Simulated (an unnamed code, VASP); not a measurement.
# GaSb in two plane-wave programs, part 3 of 3

One calculation is typed for both programs; each brings its own data sets. How far apart do they land? The structure shown comes from an earlier run, which isn't shown and may have moved the atoms alone.

VASP 6.6.1 and the unnamed code.

So far: The starting structure; the unnamed code: elastic constants, LDA, pair 1; VASP: elastic constants, LDA, pair 1; Differences; the unnamed code: elastic constants, LDA, pair 2; VASP: elastic constants, LDA, pair 2.

## 8. The unnamed code: elastic constants, LDA, pair 3

Level of this step: the unnamed code beside VASP: Kohn-Sham DFT, plane waves, LDA (unnamed code).

Elastic constants are differences of stresses under small strains, so they test the stress and the mesh. The cell compared in this pair holds 55.49 Å³, against 55.39 Å³ for the pair before.

The structure shown comes from an earlier run, which isn't shown and may have moved the atoms alone.

input.yaml reads:

```yaml
crystal:
  lattice:
    - [0.0, 3.0273818877, 3.0273818877]
    - [3.0273818877, 0.0, 3.0273818877]
    - [3.0273818877, 3.0273818877, 0.0]
  atoms:
    - { symbol: Ga, position: [0.0, 0.0, 0.0] }
    - { symbol: Sb, position: [0.25, 0.25, 0.25] }
kpoints:
  mp_grid: { grid: [10, 10, 10] }
hamiltonian:
  xc: lda
scf:
  occupations: { method: gaussian, width: 0.1 }
output:
  forces: true
  stress: true
  eigenvalues: true
basis:
  ecutwfc: 290.0
elastic:
  mode: relaxed_ion
  stencil: two_point
```

The run is started by

```bash
dft run input.yaml --threads 4 --pin off --max-ram 8192MiB --backend cpu --events-out ev --progress --plain --runs-dir out
```

Numbers of over 12 decimals in the logs are rounded to 6 here.

Output:

```text
Warning: basis.ecutwfc = 290 eV is below the records' recommended 420 eV, and the density's cutoff is lower with it unless basis.ecutrho_ratio is high enough to keep the records' density cutoff: compare with a run at a higher cutoff
[...]
Crystal: 2 atoms, lattice volume = 55.492 Å³
Basis set: ecut = 290 eV, 609 PW (Γ)
[...]
2.000e-3       0.1879      -10042.6841173       7   29083    636   relax 0 steps, max|allowed force component| 1.63e-16 eV/Å
[...]
δ    σ_23 (GPa)             F (eV)   n_scf  n_hpsi   n_pw
    -2.000e-3      -0.0796      -10042.6835071       2   28979    636   relax 3 steps, max|allowed force component| 7.20e-7 eV/Å
     2.000e-3       0.0796      -10042.6835071       2   28981    636   relax 2 steps, max|allowed force component| 2.05e-6 eV/Å
[key lines of the parts left out:]
SCF converged after 10 iterations
Free energy (F): -10042.684534 eV
Fermi energy:    7.857989 eV
P = ⅓ Tr σ = -0.0285 GPa (-0.285 kbar)
```

Wall time 15 s (4 threads of Arm Neoverse V2, shared host); peak memory 0.44 GiB.

## 9. VASP: elastic constants, LDA, pair 3

The same cell, functional (in two slightly different forms), mesh and smearing now go to VASP, with its own data sets.

INCAR reads:

```
SYSTEM = GaSb
PREC = Accurate
ENCUT = 500
EDIFF = 1E-08
NELM = 120
ISMEAR = 0
SIGMA = 0.1
LREAL = .FALSE.
ALGO = Normal
GGA = CA
NBANDS = 15
LORBIT = 11
LWAVE = .FALSE.
LCHARG = .FALSE.
ISIF = 3
IBRION = 6
NFREE = 2
POTIM = 0.015
NSW = 1
LASPH = .TRUE.
GGA_COMPAT = .FALSE.
KPAR = 2
```

POSCAR reads:

```
GaSb
1.0
    0.0000000000      3.0273818877      3.0273818877
    3.0273818877      0.0000000000      3.0273818877
    3.0273818877      3.0273818877      0.0000000000
Ga Sb
1 1
Direct
    0.0000000000      0.0000000000      0.0000000000
    0.2500000000      0.2500000000      0.2500000000
```

KPOINTS reads:

```
Automatic mesh
0
Gamma
10 10 10
0 0 0
```

Potentials, in the order of the species: Ga_d and Sb (LDA family, release 64).

The run is started by

```bash
mpirun -np 2 vasp_std
```

Output:

```text
[... set-up lines as in an earlier step ...]
 entering main loop
       N       E                     dE             d eps       ncg     rms          rms(c)
DAV:   1     0.787874166370E+02    0.78787E+02   -0.84827E+03  1458   0.147E+03
DAV:   2    -0.284540151073E+01   -0.81633E+02   -0.79034E+02  1655   0.294E+02
DAV:   3    -0.869442374600E+01   -0.58490E+01   -0.58281E+01  1662   0.661E+01
DAV:   4    -0.879789636745E+01   -0.10347E+00   -0.10345E+00  1790   0.997E+00
[...]
DAV:  11    -0.867232898044E+01   -0.20880E-05   -0.44294E-06  1615   0.199E-02    0.533E-03
DAV:  12    -0.867232894564E+01    0.34803E-07   -0.23539E-07  1774   0.354E-03    0.119E-03
DAV:  13    -0.867232895464E+01   -0.90004E-08   -0.21123E-08  1697   0.132E-03
   1 F= -.86723290E+01 E0= -.86722561E+01  d E =-.145728E-03
[... from here on, the cycles between the ionic steps are left out ...]
   2 F= -.86692042E+01 E0= -.86691176E+01  d E =-.173263E-03
   3 F= -.86687285E+01 E0= -.86686922E+01  d E =-.726549E-04
   9 F= -.86699382E+01 E0= -.86698712E+01  d E =-.133967E-03
  10 F= -.86699384E+01 E0= -.86698714E+01  d E =-.133962E-03
  11 F= -.86699382E+01 E0= -.86698712E+01  d E =-.133968E-03
  12 F= -.86699384E+01 E0= -.86698714E+01  d E =-.133960E-03
  13 F= -.86699382E+01 E0= -.86698712E+01  d E =-.133968E-03
  14 F= -.86714022E+01 E0= -.86713310E+01  d E =-.142440E-03
  15 F= -.86714022E+01 E0= -.86713310E+01  d E =-.142439E-03
  16 F= -.86713939E+01 E0= -.86713227E+01  d E =-.142441E-03
  17 F= -.86713939E+01 E0= -.86713227E+01  d E =-.142441E-03
 Finite differences progress:
  Degree of freedom:   8/  8
  Displacement:        2/  2
  Total:              16/ 16
```

From OUTCAR (step 9):

```text
  Total        0.0130209      0.0147716      0.0147716      0.0000000      0.1133499      0.0000000
  in kB        0.3759421      0.4264867      0.4264867      0.0000000      3.2726553      0.0000000
  external PRESSURE =       0.4096385 kB  Pullay stress =       0.0000000 kB

 POSITION                                       TOTAL-FORCE (eV/Angst)
 -----------------------------------------------------------------------------------
      0.00000      0.00000      0.00000        -0.124753     -0.000000     -0.000000
      1.49869      1.51369      1.51369         0.124753      0.000000      0.000000
 -----------------------------------------------------------------------------------
    total drift:                               -0.000041      0.000001      0.000001

  FREE ENERGIE OF THE ION-ELECTRON SYSTEM (eV)
  ---------------------------------------------------
  free  energy   TOTEN  =        -8.6713938757 eV

  energy  without entropy=       -8.6712514352  energy(sigma->0) =       -8.67132266

[... 3 further parts left out ...]
[key lines of the parts left out:]
E-fermi :   5.0915
```

Levels, forces or a CONTCAR printed for this step are those of its last displaced cell, not of the structure at rest.

## 10. Comparison

What differs besides the data sets and the points named for the pairs above, as far as they apply: the data sets hold 28 valence electrons in the unnamed code (on its default PAW (the set named soft_2) files) and 18 in VASP; the cutoff is 290 eV in the unnamed code and 500 eV in VASP; the unnamed code's log warns that its cutoff lies below the recommended one. Total energies have different zeros and are not compared.

The two programs side by side:

```
 quantity  unnamed  VASP  difference
C11 (GPa)    81.0  86.0     -5.88 %
C22 (GPa)    81.0  86.0     -5.88 %
C33 (GPa)    81.0  86.0     -5.88 %
C12 (GPa)    36.9  39.5     -6.51 %
C13 (GPa)    36.9  39.5     -6.51 %
C23 (GPa)    36.9  39.5     -6.51 %
C44 (GPa)    39.8  41.6     -4.46 %
C55 (GPa)    39.8  41.6     -4.46 %
C66 (GPa)    39.8  41.6     -4.46 %
```

Our record labels this cell a metal in the unnamed code alone; each run is judged by its own test, so with a small gap or wide smearing the label says little about the levels.

## 11. Results

```
difference in C44 (elastic constants, LDA, pair 1) : 4.5e5 %
difference in C44 (elastic constants, LDA, pair 2) : -3.5 %
difference in C12 (elastic constants, LDA, pair 3) : -6.5 %
```

In words: The difference in C44 is 4.5e5 % (elastic constants, LDA, pair 1), beyond the 5 % picked in this series as the mark of a large difference. The data sets hold unlike numbers of valence electrons (28 in the unnamed code and 18 in VASP), so part of the differences may come from the potentials. What causes the difference of the elastic constants, LDA, pair 1 pair stays open here. 1 further pair of this series is not shown here. How closely two codes agree says nothing of how well the functional describes the real material.

## Rerun: too coarse a k mesh for elastic constants

The run discussed here is from an earlier part, so its input isn't shown above.

The elastic constants of VASP's elastic run of GaSb at LDA with a volume of 91.21 Å³ an atom come from the Γ point alone. They are small differences of stresses, which magnify any error of sampling. Where there is no gap, a strain also moves states across the Fermi level, and with few k points each crossing weighs heavily, so the shear constants above all can be far off. VASP doesn't warn of that. The tensor has a negative eigenvalue, which would make the crystal mechanically unstable.

Below, "first run" is VASP's elastic run of GaSb at LDA with a volume of 91.21 Å³ an atom, whose input and log are not printed here. The reruns have denser meshes. The cell needs mending first: a single point on a 10×10×10 mesh shows a stress of up to 3.3 GPa on it. It is relaxed there (ISIF = 3; 2 runs), which takes its volume from 91.21 to 27.77 Å³ an atom, and the series runs on that cell. The relaxation frees the cell's shape and the atoms too, within their symmetry. So the new constants are those of the relaxed structure (space group No. 216), which lies 2.326 eV an atom below the first run's on that mesh, and needn't be the material's lowest. Changes from the first run's INCAR to the rerun's:

```diff
+KPAR = 8
```

The rerun's KPOINTS:

```
Automatic mesh
0
Gamma
16 16 16
0 0 0
```

KPAR sets how the ranks divide the work, and VASP may round the number of bands up to suit it. The runs side by side:

| run | k mesh | volume (Å³/atom) | C11 (GPa) | C12 (GPa) | C44 (GPa) |
| --- | --- | --- | --- | --- | --- |
| first run | 1×1×1 | 91.21 | -2.5 | 8.1 | -0.4 |
| the same again | 1×1×1 | 91.21 | -2.5 | 8.1 | -0.4 |
| test | 10×10×10 | 27.77 | 85.9 | 39.4 | 41.6 |
| test | 12×12×12 | 27.77 | 86.3 | 39.7 | 41.9 |
| rerun | 16×16×16 | 27.77 | 86.6 | 39.9 | 42.2 |

The last three rows agree within 0.7 GPa, though the series still drifts, so more may remain. The first run was on 2 MPI ranks of Intel Xeon Platinum 8488C (Sapphire Rapids), shared host. The later ones used another build of VASP 6.6.1, on AMD EPYC (Zen 3 and Zen 4) in virtual machines on shared hosts.

C11 goes from -2.5 to 86.6 GPa, C12 goes from 8.1 to 39.9 GPa and C44 goes from -0.4 to 42.2 GPa. The rerun's tensor is that of a stable crystal, so the instability came from the set-up. The first constants, modes and cell are no properties of GaSb. The unnamed code's run of that pair had the same setting and wasn't repeated, so the pair only shows how the two programs differ on such a set-up. The constants that this study has on 6×6×6 are from a coarser mesh than the series needed too, and shouldn't be taken as converged.

[Lines on the potential files, build, host, timing and source positions are cut from VASP's logs without a mark.]

[Logs are printed without paths, hosts, clocks, repeated set-up lines and the standing remarks that a program may print on its own settings, such as how far it seeks lower states.]

[Hosts, paths, dates, database ids (printed as entryN), source tags and the programs' standing remarks are cut or masked in the printed files.]

[VASP runs that did not converge can be left out without a line of their own.]
